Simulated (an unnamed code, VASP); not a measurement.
# Cross-check of BaMg2Sb2 between VASP and the unnamed code, part 2 of 2

Wanted: the spread between two codes on one cell, functional and k mesh. The cell is taken from a series of runs on this material, whose earlier steps may have relaxed, scaled, displaced or heated it; both programs get it as it stands.

VASP 6.6.1 and the unnamed code.

So far: Starting point; VASP: dielectric response, LDA.

**3. The unnamed code: dielectric response, LDA**

Level of this step: the unnamed code beside VASP: Kohn-Sham DFT, plane waves, LDA (unnamed code).

The unnamed code runs on its default PAW (the set named soft_2) files.

The same cell, functional (in two slightly different forms) and mesh now go to the unnamed code, which takes its cutoff from its data sets.

The input, input.yaml:

```yaml
crystal:
  lattice:
    - [4.77, 0.0, 0.0]
    - [-2.385, 4.1309411761, 0.0]
    - [0.0, 0.0, 8.1]
  atoms:
    - { symbol: Ba, position: [0.0, 0.0, 0.0] }
    - { symbol: Mg, position: [0.3333333333, 0.6666666667, 0.6247] }
    - { symbol: Mg, position: [0.6666666667, 0.3333333333, 0.3753] }
    - { symbol: Sb, position: [0.3333333333, 0.6666666667, 0.268] }
    - { symbol: Sb, position: [0.6666666667, 0.3333333333, 0.732] }
kpoints:
  mp_grid: { grid: [6, 6, 4] }
hamiltonian:
  xc: lda
scf:
  occupations: { method: fixed }
dielectric: {}
```

Launch:

```sh
dft run input.yaml --threads 4 --pin off --max-ram 7372MiB --backend cpu --events-out ev --progress --plain --runs-dir out
```

Numbers of over 12 decimals in the logs are rounded to 6 here.

What it wrote:

```text
Engine: dft, x86_64-unknown-linux-gnu
Pseudopotentials: kind: paw
Pseudopotential: Ba, paw, valence charge 10, recommended cutoff 420 eV (normal), Ba.paw
Pseudopotential: Mg, paw, valence charge 10, recommended cutoff 420 eV (normal), Mg.paw
Pseudopotential: Sb, paw, valence charge 15, recommended cutoff 420 eV (normal), Sb.paw
Functional definition: SPW92
  exchange = slater_x
  correlation = pw_c
Crystal: 5 atoms, lattice volume = 159.607 Å³
Basis set: ecut = 420 eV, 3105 PW (Γ), exchange–correlation on 64×64×120 points (8 copies of the dense FFT grid, shifted against one another)
Bands: 36, of which v1, the nominal top of the filled ones, is band 30 counted from 1 (29 counted from 0)
Symmetry: 12 space group operations
k-points: 47 of 144 (irreducible under 2 space group operations, time reversal used)
Non-local potential: Ba, projectors of the file, l = 0: 3, l = 1: 2, l = 2: 2, l = 3: 2
Non-local potential: Mg, projectors of the file, l = 0: 3, l = 1: 2, l = 2: 1
Non-local potential: Sb, projectors of the file, l = 0: 2, l = 1: 2, l = 2: 2, l = 3: 2
PAW form: soft (Blöchl's): semilocal exchange-correlation on the pseudo side does not see the compensation charge
PAW frozen core: Ba, regenerated for the run's functional, and the local potential with it (the file was generated under x = pbe(κ = 0.804, μ = 0.219515), c = pbe(β = 0.066725))
PAW frozen core: Mg, regenerated for the run's functional, and the local potential with it (the file was generated under x = pbe(κ = 0.804, μ = 0.219515), c = pbe(β = 0.066725))
PAW frozen core: Sb, regenerated for the run's functional, and the local potential with it (the file was generated under x = pbe(κ = 0.804, μ = 0.219515), c = pbe(β = 0.066725))
PAW one-centre angular grid: Ba, 194 points (default); XC on 64 Gauss nodes
PAW one-centre angular grid: Mg, 110 points (default); XC on 64 Gauss nodes
PAW one-centre angular grid: Sb, 590 points (default); XC on 64 Gauss nodes
Initial density: superposition of atomic densities (neutral atoms: chi_scale 0, normalization atom), corrected by the library's trained network
Initial wavefunctions: pseudopotential atomic-orbital guess
Functional: x = slater, c = lda
SCF iter   1: F=—  HF=-22258.493956 eV  |F-HF|=—  |Δ(HF+E_count)|=         —  Δρ=5.86e-3  dr2=2.44e-2  ethr=1.77e-3  ⟨swp⟩=5.1  Hψ=6011  notcnv=0  defer=170
preconditioner: auto → Resta (q_TF=auto, 2.318 Å⁻¹)  ε∞=3.3  [insulator: Δε(μ)=0.804 eV  Ē_g=9.007 eV  n_scr=34 (ndim 8)  ℏωp=13.8 eV  f_vac=0.023  ε∞_Penn≈3.3]
SCF iter   2: F=—  HF=-22258.482555 eV  |F-HF|=—  |Δ(HF+E_count)|=   1.14e-2  Δρ=2.51e-3  dr2=5.41e-3  ethr=4.07e-5  ⟨swp⟩=2.5  Hψ=3599  notcnv=0  defer=187
SCF iter   3: F=—  HF=-22258.481546 eV  |F-HF|=—  |Δ(HF+E_count)|=   1.01e-3  Δρ=5.83e-4  dr2=5.39e-4  ethr=9.02e-6  ⟨swp⟩=2.6  Hψ=3072  notcnv=0  defer=187
SCF iter   4: F=—  HF=-22258.481545 eV  |F-HF|=—  |Δ(HF+E_count)|=   4.94e-7  Δρ=1.20e-4  dr2=1.50e-4  ethr=8.98e-7  ⟨swp⟩=2.0  Hψ=3108  notcnv=0  defer=187
SCF iter   5: F=—  HF=-22258.481520 eV  |F-HF|=—  |Δ(HF+E_count)|=   2.57e-5  Δρ=5.14e-5  dr2=5.56e-6  ethr=2.50e-7  ⟨swp⟩=2.0  Hψ=1893  notcnv=0  defer=152
SCF iter   6: F=—  HF=-22258.481521 eV  |F-HF|=—  |Δ(HF+E_count)|=   1.08e-6  Δρ=1.15e-5  dr2=3.99e-7  ethr=9.26e-9  ⟨swp⟩=2.2  Hψ=2635  notcnv=0  defer=88
SCF iter   7: F=—  HF=-22258.481521 eV  |F-HF|=—  |Δ(HF+E_count)|=   2.98e-9  Δρ=3.72e-6  dr2=7.33e-8  ethr=6.66e-10  ⟨swp⟩=2.0  Hψ=2857  notcnv=0  defer=88
SCF iter   8: F=—  HF=-22258.481521 eV  |F-HF|=—  |Δ(HF+E_count)|=  8.00e-11  Δρ=1.07e-6  dr2=7.02e-9  ethr=1.22e-10  ⟨swp⟩=2.0  Hψ=2703  notcnv=0  defer=88
SCF iter   9: F=—  HF=-22258.481521 eV  |F-HF|=—  |Δ(HF+E_count)|=   1.04e-9  Δρ=2.53e-7  dr2=1.17e-10  ethr=1.17e-11  ⟨swp⟩=2.0  Hψ=2717  notcnv=0  defer=88
SCF iter  10: F=-22258.481521 eV  HF=-22258.481521 eV  |F-HF|=0.00e0  |Δ(HF+E_count)|=  2.91e-11  Δρ=8.18e-8  dr2=1.53e-11  ethr=1.00e-12  ⟨swp⟩=12.6  Hψ=8689  notcnv=0
SCF 1 converged in 10 iterations: F = -22258.481521 eV  dr2 = 1.53e-11
  greatest PAW one-centre occupation: 1.000 electrons in one spin orbital (limit 2), on the Mg atom at site 2 (counted from 0), in its partial waves of l = 0
DFPT response loops at Γ: preconditioner auto → Resta (q_TF=auto, 2.318 Å⁻¹)  ε∞=8.6 (no band partly filled); β = 1.00, the filter's whole step (`scf.mixing.beta` (0.50) is not read by the response loops at its default; to damp them type it under 1.00, their step now; it binds the ground state too); Broyden in place of MSR1
── the response to a field inside a basis, on 10×10×6 k-points: an SCF that follows is theirs, and a resumed run solves both again ──
Bands: 31, of which v1, the nominal top of the filled ones, is band 30 counted from 1 (29 counted from 0)
k-points: 165 of 600 (irreducible under 4 space group operations)
Initial density: handed on by an earlier stage of this run
Initial wavefunctions: pseudopotential atomic-orbital guess (no wavefunctions were taken with the density)
Eigensolver: Dense (165 Hₖ)
SCF iter   1: F=—  HF=-22258.472003 eV  |F-HF|=—  |Δ(HF+E_count)|=         —  Δρ=1.30e-4  dr2=5.21e-5  ethr=1.00e-1
preconditioner: auto → Resta (q_TF=auto, 2.318 Å⁻¹)  ε∞=4.3  [insulator: Δε(μ)=0.866 eV  Ē_g=7.638 eV  n_scr=34 (ndim 8)  ℏωp=13.8 eV  f_vac=0.020  ε∞_Penn≈4.3]
SCF iter   2: F=—  HF=-22258.471995 eV  |F-HF|=—  |Δ(HF+E_count)|=   8.92e-6  Δρ=7.19e-5  dr2=1.38e-5  ethr=8.68e-8
SCF iter   3: F=—  HF=-22258.471992 eV  |F-HF|=—  |Δ(HF+E_count)|=   2.44e-6  Δρ=1.50e-5  dr2=6.54e-7  ethr=2.30e-8
SCF iter   4: F=-22258.471992 eV  HF=-22258.471992 eV  |F-HF|=4.51e-9  |Δ(HF+E_count)|=   3.01e-8  Δρ=4.10e-6  dr2=5.50e-8  ethr=1.09e-9
SCF 1 converged in 4 iterations: F = -22258.471992 eV  dr2 = 5.50e-8
DFPT response loops at Γ: preconditioner auto → Resta (q_TF=auto, 2.318 Å⁻¹)  ε∞=8.3 (no band partly filled); β = 1.00, the filter's whole step (`scf.mixing.beta` (0.50) is not read by the response loops at its default; to damp them type it under 1.00, their step now; it binds the ground state too); Broyden in place of MSR1
SCF converged after 10 iterations
Free energy (F): -22258.481521 eV
Harris-Foulkes:  -22258.481521 eV  (|F-HF|=0.00e0)
Internal energy: -22258.481521 eV  (E = F + TS)
E sigma→0 (E₀):  -22258.481521 eV
Fermi energy:    6.696033 eV
--- Per-component energies (eV) ---
  E_band       = -1148.478855
  E_kinetic    = 739.576057
  E_local      = -7546.603219  (includes V_loc(G=0)·N_el)
  E_nonlocal   = 987.613087
  E_hartree    = 3085.441072
  E_xc         = -500.760649
  E_vxc        = -406.210825  (∫ρ·V_xc dr)
  E_paw        = -14457.171439  (= ΣΔE_a)
  E_vpaw       = -1093.735923  (= ΣTr[D̂ρ^β])
  E_aug_tail   = -0.000008  (compensation charges beyond the density's cutoff)
  E_ewald      = -4568.277544
  E_core_change = 1.701121  (= ΣΔE_core)
  E_smearing   = -0.000000  (= −TS)
  E_closure    = 0.000000  (closes the sum)
  Σ components = -22258.481521   (vs F -22258.481521, Δ=0.00e0)
--- Band table (eV; the first three rows and the last of 47) ---
  k-point 0: bands = [... 26 lower, 5.7370, 6.6596, 6.6960, 6.6960, 8.1502, 8.1570, 8.8071, 9.3701, ... 2 higher]
  k-point 1: bands = [... 26 lower, 5.8374, 5.8374, 6.4975, 6.4975, 8.0977, 8.8565, 9.2317, 9.2616, ... 2 higher]
  k-point 2: bands = [... 26 lower, 6.0724, 6.0724, 6.1766, 6.1766, 8.0755, 8.9830, 9.1634, 9.1634, ... 2 higher]
  k-point 46: bands = [... 26 lower, 4.7180, 4.9842, 5.5279, 5.6470, 8.4233, 9.1771, 9.7269, 10.1286, ... 2 higher]
--- Dielectric response (ions clamped): 3 representative field directions + reference, inside a basis on a mesh of 600 k-points (Σ response iterations 15) ---
  ε∞ (high-frequency dielectric tensor):
       10.605336     0.000000     0.000000
        0.000000    10.605336    -0.000000
        0.000000    -0.000000    10.667111
  Born effective charges Z* (e; rows j = field, columns β = displacement):
    site 0:
         2.42785   -0.00000    0.00000
         0.00000    2.42785    0.00000
         0.00000   -0.00000    3.31430
    site 1:
         1.86411    0.00000    0.00000
         0.00000    1.86411    0.00000
         0.00000    0.00000    1.66462
    site 2:
         1.86411   -0.00000    0.00000
         0.00000    1.86411    0.00000
         0.00000    0.00000    1.66462
    site 3:
        -3.07804    0.00000   -0.00000
        -0.00000   -3.07804   -0.00000
        -0.00000   -0.00000   -3.32177
    site 4:
        -3.07804    0.00000   -0.00000
        -0.00000   -3.07804   -0.00000
        -0.00000    0.00000   -3.32177
  Z* charge neutrality: 1.144e-2 e pre-enforcement
  solved inside a basis spanned on kpoints, on 10×10×6 k-points, its susceptibility summed on 14×14×8: ε∞ is read to err by 5.1e-2, Z* by 3.4e-2 e (field_mesh: kpoints solves on kpoints); Z* is corrected for what the basis lacks
```

The job ended after 79 s (4 threads of Intel Xeon Platinum 8375C at 2.90GHz (Ice Lake), shared host; peak memory 2.1 GiB).

In the SCF lines HF is the Harris–Foulkes energy and dr2 the Hartree energy of the density residual, in eV; the loop may stop once dr2 is under the threshold and the program's other checks hold. Hψ counts applications of the Hamiltonian.

**4. Differences**

Known differences besides the potentials themselves: the two LDA forms differ slightly; fixed occupations in the unnamed code, narrow Gaussian smearing in VASP; VASP's response is taken on the typed mesh, the unnamed code refines its own for the field response alone; the data sets hold 60 valence electrons in the unnamed code (on its default PAW (the set named soft_2) files) and 24 in VASP; the cutoff is 420 eV in the unnamed code and 520 eV in VASP; VASP's log shows a relativistic correction to its local exchange, the unnamed code's none. Total energies have different zeros and are not compared.

Compared:

```csv
quantity,unnamed code,VASP,difference
ε∞ xx,10.61,12.24,-13.35 %
ε∞ yy,10.61,12.24,-13.35 %
ε∞ zz,10.67,11.10,-3.91 %
```

**5. Summary of results**

```yaml
difference_in_eps_infinity_xx_dielectric_response_lda: -13 %
```

What this shows: The difference in ε∞ xx is -13 % (dielectric response, LDA), beyond the 5 % picked in this series as the mark of a large difference. The data sets hold unlike numbers of valence electrons (60 in the unnamed code and 24 in VASP), so part of the differences comes from the potentials. What causes the difference of the dielectric response, LDA pair stays open here. How closely two codes agree says nothing of how well the functional describes the real material.

**Correction: too coarse a k mesh for the dielectric tensor**

The run discussed here is from an earlier part, so its input isn't shown above.

The dielectric tensor of VASP's dielectric run of BaMg2Sb2 at LDA comes from a 6×6×4 mesh. It converges far more slowly with the k mesh than the energy does, because the transitions with the least energy weigh most and often lie in a small part of the zone. VASP doesn't warn of that, so only denser meshes can show it.

The rerun has a denser mesh.

KPOINTS:

```
Automatic mesh
0
Gamma
18 18 12
0 0 0
```

VASP rounds the bands to 24 for these ranks. The runs of the test:

| run | k mesh | ε∞ xx | ε∞ zz |
| --- | --- | --- | --- |
| first run | 6×6×4 | 12.239 | 11.101 |
| the same again | 6×6×4 | 12.239 | 11.102 |
| test | 9×9×6 | 11.072 | 10.950 |
| test | 12×12×8 | 10.831 | 10.937 |
| rerun | 18×18×12 | 10.773 | 10.933 |

The last two rows agree within 0.059 in ε∞, so these results are converged in this setting to about that. The first run was on 2 MPI ranks of Intel Xeon Platinum 8375C at 2.90GHz (Ice Lake), shared host. The new runs used another build of VASP 6.6.1, on 16 MPI ranks of AMD EPYC (Zen 4) in a virtual machine, shared host.

ε∞ xx goes from 12.239 to 10.773 (-12.0 %). The new values replace the first ones. The other numbers above are still those of the first settings.

Beside the unnamed code, whose run is unchanged and keeps its own mesh (differences are the unnamed code less VASP):

| quantity | unnamed code | VASP, first | VASP, rerun | difference, first | difference, rerun |
| --- | --- | --- | --- | --- | --- |
| ε∞ xx | 10.605 | 12.239 | 10.773 | -1.633 | -0.167 |
| ε∞ zz | 10.667 | 11.101 | 10.933 | -0.434 | -0.266 |

The rerun lies closer to the unnamed code in every row, so VASP's set-up was at least part of the first difference there.

[Lines on the potential files, build, host, timing and source positions are cut from VASP's logs without a mark.]

[Logs are printed without paths, hosts, clocks, repeated set-up lines and the standing remarks that a program may print on its own settings, such as how far it seeks lower states.]

[Hosts, paths, dates, database ids (printed as entryN), source tags and the programs' standing remarks are cut or masked in the printed files.]
